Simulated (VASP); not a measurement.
# GW on CaF2 (Fluorite): a test of the settings, part 3 of 3

Aim: test the GW correction to the gap of CaF2 (Fluorite). The starting structure is a measured crystal structure from the Crystallography Open Database. Cell and atoms stay as given.

VASP 6.6.1.

Results so far: G0W0 (response cutoff 100 eV, 4×4×4 mesh) 10.37 eV; G0W0 (response cutoff 160 eV, 4×4×4 mesh) 10.46 eV; G0W0 (response cutoff 240 eV, 4×4×4 mesh) 10.58 eV; GW0 with iterated eigenvalues (response cutoff 160 eV, 4×4×4 mesh) 11.16 eV; G0W0 (response cutoff 100 eV, 5×5×5 mesh) 10.43 eV.

## (7) G0W0 (response cutoff 100 eV, 4×4×4 mesh, 8 empty bands)

Level of this step: G0W0 on LDA; plane waves and PAW (Ca_sv_GW, F_GW) (VASP).

It reads the orbitals and their derivatives (WAVECAR and WAVEDER) of a run with the empty bands, which follows a ground-state run; neither is shown.

Contents of INCAR:

```
SYSTEM = CaF2
PREC = Accurate
ENCUT = 520
ISMEAR = 0
SIGMA = 0.01
LREAL = .FALSE.
GGA = CA
NBANDS = 20
ALGO = EVGW0
NELMGW = 1
ENCUTGW = 100
NOMEGA = 40
PRECFOCK = Fast
NBANDSGW = 20
LWAVE = .FALSE.
LCHARG = .FALSE.
```

Contents of POSCAR:

```
CaF2
1.0
    0.0000000000      2.7310000000      2.7310000000
    2.7310000000      0.0000000000      2.7310000000
    2.7310000000      2.7310000000      0.0000000000
Ca F
1 2
Direct
    0.0000000000      0.0000000000      0.0000000000
    0.7500000000      0.7500000000      0.7500000000
    0.2500000000      0.2500000000      0.2500000000
```

Contents of KPOINTS:

```
Automatic mesh
0
Gamma
4 4 4
0 0 0
```

The projector-augmented-wave data sets are Ca_sv_GW and F_GW (LDA family, release 64).

Command:

```bash
mpirun -np 4 vasp_std
```

The program printed:

```text
[banner, memory and clock lines left out]
running    4 mpi-ranks, on    1 nodes
[...]
[... a notice as in an earlier step ...]

 LDA part: xc-table for (Slater(with rela. corr.)+CA(PZ))
 , standard interpolation
 found WAVECAR, reading the header
 POSCAR, INCAR and KPOINTS ok, starting setup
[...]
reading WAVECAR
 the WAVECAR file was read successfully
 initial charge from wavefunction
 available memory per node:    187.99 GB, setting MAXMEM to    192500

 The Fermi energy was updated, please check that it is located mid-gap
 values below the HOMO (VB) or above the LUMO (CB) will cause erroneous energies
 E-fermi :   4.0031

 calculate exact exchange contribution
 the WAVEDER file was read successfully
energies w=
    0.000    0.000    1.487    0.000    2.965    0.000    4.427    0.000
    5.865    0.000    7.277    0.000    8.658    0.000   10.008    0.000
   11.329    0.000   12.624    0.000   13.895    0.000   15.148    0.000
[...]
total number of BLAS operations          6.76 Gflops
NQ=   4    0.2500    0.2500    0.0000,
|.........|.........|.........|.........|.........|.........|.........|.........
 performed        139000 updates of chi_q(r,r)
 total number of BLAS operations          9.12 Gflops
NQ=   5    0.5000    0.2500    0.0000,
|.........|.........|.........|.........|.........|.........|.........|.........
 performed        199000 updates of chi_q(r,r)
 total number of BLAS operations         13.38 Gflops
NQ=   6   -0.2500    0.2500    0.0000,
|.........|.........|.........|.........|.........|.........|.........|.........
 performed        251000 updates of chi_q(r,r)
 total number of BLAS operations         17.00 Gflops
NQ=   7    0.5000    0.5000    0.0000,
|.........|.........|.........|.........|.........|.........|.........|.........
 performed        280000 updates of chi_q(r,r)
 total number of BLAS operations         19.02 Gflops
NQ=   8   -0.2500    0.5000    0.2500,
|.........|.........|.........|.........|.........|.........|.........|.........
 performed        322000 updates of chi_q(r,r)
 total number of BLAS operations         22.44 Gflops
 resolving degeneracies of screened two electron integrals

 calculate QP shifts <psi_nk| G(iteration)W_0 |psi_nk>: iteration 1
 entering main loop
```

Run time: 37 s. Hardware: 4 MPI ranks of AMD EPYC 7R43, shared host; peak memory 0.45 GiB; 2.3 min of CPU time.

OUTCAR, selected parts (step 7):

```text
 QP shifts <psi_nk| G(iteration)W_0 |psi_nk>: iteration 1
 for sc-GW calculations column KS-energies equals QP-energies in previous step
 and V_xc(KS)=  KS-energies - (<T + V_ion + V_H > + <T+V_H+V_ion>^1  + <V_x>^1)
 k-point   1 :       0.0000    0.0000    0.0000
  band No.  KS-energies  QP-energies   sigma(KS)   V_xc(KS)     V^pw_x(r,r')   Z            occupation Imag(sigma)
    ...
      9      -1.6217      -3.5724     -22.7301     -20.1454     -27.8043       0.7547       2.0000       0.3330
     10       0.2867      -1.6455     -25.1069     -22.5978     -30.1654       0.7701       2.0000       0.2662
     11       0.2867      -1.6455     -25.1069     -22.5978     -30.1654       0.7701       2.0000       0.2662
     12       0.2867      -1.6455     -25.1069     -22.5978     -30.1654       0.7701       2.0000       0.2662
     13       7.4630      10.1417      -7.0092     -10.0550      -5.0658       0.8795       0.0000      -0.1051
     14       9.5836      14.5164      -8.9021     -14.6982      -6.6251       0.8511       0.0000      -0.1640
     15       9.5836      14.5164      -8.9021     -14.6982      -6.6251       0.8511       0.0000      -0.1640
     16      11.7404      16.9403     -12.2834     -18.7441     -10.0287       0.8049       0.0000      -0.2317
    ...

[... 1 part as in an earlier step ...]

[... 2 further parts left out ...]
[key lines of the parts left out:]
E-fermi :   4.0031
```

G0W0 (response cutoff 100 eV, 4×4×4 mesh, 8 empty bands): the quasiparticle gap on this mesh is 11.507 eV, +4.587 eV from the LDA gap on the same points, with 20 bands.

## (8) All runs side by side

| run | LDA gap on the mesh (eV) | GW gap (eV) | correction (eV) | bands |
| --- | --- | --- | --- | --- |
| G0W0 (response cutoff 100 eV, 4×4×4 mesh) | 6.92 | 10.366 | 3.446 | 96 |
| G0W0 (response cutoff 160 eV, 4×4×4 mesh) | 6.92 | 10.456 | 3.536 | 188 |
| G0W0 (response cutoff 240 eV, 4×4×4 mesh) | 6.92 | 10.584 | 3.665 | 344 |
| GW0 with iterated eigenvalues (response cutoff 160 eV, 4×4×4 mesh) | 6.92 | 11.158 | 4.238 | 188 |
| G0W0 (response cutoff 100 eV, 5×5×5 mesh) | 6.983 | 10.43 | 3.446 | 96 |
| G0W0 (response cutoff 100 eV, 4×4×4 mesh, 8 empty bands) | 6.92 | 11.507 | 4.587 | 20 |

## (9) Outcome

| Property | Result |
| --- | --- |
| gap, G0W0 (response cutoff 100 eV, 4×4×4 mesh) | 10.366 eV |
| gap, G0W0 (response cutoff 160 eV, 4×4×4 mesh) | 10.456 eV |
| gap, G0W0 (response cutoff 240 eV, 4×4×4 mesh) | 10.584 eV |
| gap, GW0 with iterated eigenvalues (response cutoff 160 eV, 4×4×4 mesh) | 11.158 eV |
| gap, G0W0 (response cutoff 100 eV, 5×5×5 mesh) | 10.430 eV |
| gap, G0W0 (response cutoff 100 eV, 4×4×4 mesh, 8 empty bands) | 11.507 eV |

**Reading.** The correction to the LDA gap of CaF2 (Fluorite) is +3.446 eV at a response cutoff of 100 eV, +3.536 eV at a response cutoff of 160 eV, +3.665 eV at a response cutoff of 240 eV. The number of bands rises with the cutoff. On a 5×5×5 mesh in place of 4×4×4 the correction is +3.446 eV against +3.446 eV. The LDA gap lies between other k-points on the two meshes (-0.4000 0.4000 0.0000 to 0.0000 0.0000 0.0000 against 0.5000 0.5000 0.0000 to 0.0000 0.0000 0.0000), so the two corrections belong to different transitions. Iterating the eigenvalues in G raises the gap by +0.702 eV. With 8 empty bands alone, a slip made on purpose, the correction is +4.587 eV against +3.446 eV. Errors of the two band edges can cancel in a gap, so a value close to the better runs would prove nothing. From a response cutoff of 160 to 240 eV the correction still moves by +0.129 eV, so cutoff and bands aren't shown to be converged. The LDA gap along the bands, from another run on this structure, is 6.907 eV. On the 4×4×4 mesh it is 6.920 eV, so this mesh comes close to the edges. On the 5×5×5 mesh it is 6.983 eV, so this mesh misses the band edges. Further runs on this material are not shown.

## A fault in the set-up: too few frequencies

The main run discussed here is from an earlier part, so its input isn't shown above.

VASP gave no warning about it, but the frequency grid of the run of evGW0 on LDA for CaF2 with 188 bands and a gap of 11.158 eV is coarse. With NOMEGA = 40 and the range left to VASP, the grid reaches 314 eV, and near 10 eV its points lie 1.35 eV apart. Unless CSHIFT is set, fewer frequencies also mean a wider broadening of the response, and a wide broadening shifts the quasiparticle levels.

The rerun takes more frequencies, sets the end of the grid's dense part (OMEGAMAX), and fixes CSHIFT so that grid and broadening can be tested one at a time. After a fresh ground state and empty bands, the GW step runs with these changes:

```diff
-NOMEGA = 40
+NOMEGA = 384
+KPAR = 2
+MAXMEM = 1400
+OMEGAMAX = 30
+CSHIFT = 0.2
```

MAXMEM only caps each rank's memory and KPAR shares the k points among the ranks. Started by `mpirun -np 8 vasp_std`, it gives these band edges in OUTCAR:

```text
 k-point   7 :       0.5000    0.5000    0.0000
  band No. old QP-enery  QP-energies   sigma(KS)   T+V_ion+V_H  V^pw_x(r,r')   Z            occupation Imag(sigma)
    ...
     12      -1.8936      -1.9097     -25.4951      23.5811     -30.5975       0.7879       2.0000       0.0414
    ...
 k-point   1 :       0.0000    0.0000    0.0000
  band No. old QP-enery  QP-energies   sigma(KS)   T+V_ion+V_H  V^pw_x(r,r')   Z            occupation Imag(sigma)
    ...
     13       9.1972       9.1985      -8.3194      17.5180      -5.0658       0.8835       0.0000      -0.0245
```

One finer run alone wouldn't show convergence, so it is part of a series:

| run | NOMEGA | OMEGAMAX (eV) | CSHIFT (eV) | spacing near 10 eV (eV) | gap (eV) | wall time |
| --- | --- | --- | --- | --- | --- | --- |
| first run | 40 | default | default | 1.35 | 11.158 | 7.3 min |
| the same again | 40 | default | default | 1.35 | 11.158 | 3.5 min |
| test | 192 | 30 | 0.4 | 0.30 | 11.123 | 3.6 min |
| test | 192 | 30 | 0.2 | 0.30 | 11.108 | 3 min |
| rerun | 384 | 30 | 0.2 | 0.15 | 11.108 | 4 min |

Doubling the grid from 192 to 384 points moves the gap by under 1 meV. Halving the broadening from 0.4 to 0.2 eV moves it by 14 meV. The rerun is thus converged in the frequency integration to about 0.02 eV. Differences are taken before rounding. The first run was on 4 MPI ranks of AMD EPYC 7R43 (Zen 3), shared host. The new runs used another build of VASP 6.6.1, on 8 MPI ranks of AMD EPYC (Zen 3) in a virtual machine, shared host.

Each of these GW runs was repeated in this way:

| run | first gap (eV) | rerun (eV) | change (eV) | direct gap (eV) | NOMEGA | last doubling (eV) | wall time, on various hosts |
| --- | --- | --- | --- | --- | --- | --- | --- |
| G0W0 on LDA, 20 bands, ENCUTGW 100 eV, 4×4×4 mesh (step 7) | 11.507 | 11.492 | -0.016 | 11.787 → 11.776 | 40 → 384 | +0.003 | 37 s (4 ranks) → 18 s (5 ranks) |
| G0W0 on LDA, 96 bands, ENCUTGW 100 eV, 4×4×4 mesh | 10.366 | 10.343 | -0.023 | 10.663 → 10.634 | 40 → 384 | -0.007 | 1.8 min (4 ranks) → 28 s (8 ranks) |
| G0W0 on LDA, 188 bands, ENCUTGW 160 eV, 4×4×4 mesh | 10.456 | 10.433 | -0.023 | 10.757 → 10.727 | 40 → 384 | -0.007 | 3.5 min (4 ranks) → 82 s (8 ranks) |
| evGW0 on LDA, 188 bands, ENCUTGW 160 eV, 4×4×4 mesh | 11.158 | 11.108 | -0.050 | 11.466 → 11.416 | 40 → 384 | 0.000 | 7.3 min (4 ranks) → 4 min (8 ranks) |
| G0W0 on LDA, 344 bands, ENCUTGW 240 eV, 4×4×4 mesh | 10.584 | 10.556 | -0.028 | 10.882 → 10.854 | 40 → 768 | 0.000 | 3.7 min (4 ranks) → 5.2 min (8 ranks) |
| G0W0 on LDA, 96 bands, ENCUTGW 100 eV, 5×5×5 mesh | 10.430 | 10.405 | -0.025 | 10.655 → 10.632 | 40 → 384 | -0.004 | 1.8 min (4 ranks) → 71 s (8 ranks) |

The coarse grids put every gap too high, by 0.02 to 0.05 eV. The reruns' values replace them. The error isn't the same in every run: differences between these gaps change by up to 0.03 eV, so comparisons between the runs should be read from the reruns too. Anything else that rests on VASP's first quasiparticle levels still carries the first grid's error. Convergence in the bands, the response cutoff and the k mesh is a separate matter, which this test doesn't settle.

[Lines on the potential files, build, host, timing and source positions are cut from VASP's logs without a mark.]

[Logs are printed without paths, hosts, clocks, repeated set-up lines and the standing remarks that a program may print on its own settings, such as how far it seeks lower states.]

[Hosts, paths, dates, database ids (printed as entryN), source tags and the programs' standing remarks are cut or masked in the printed files.]
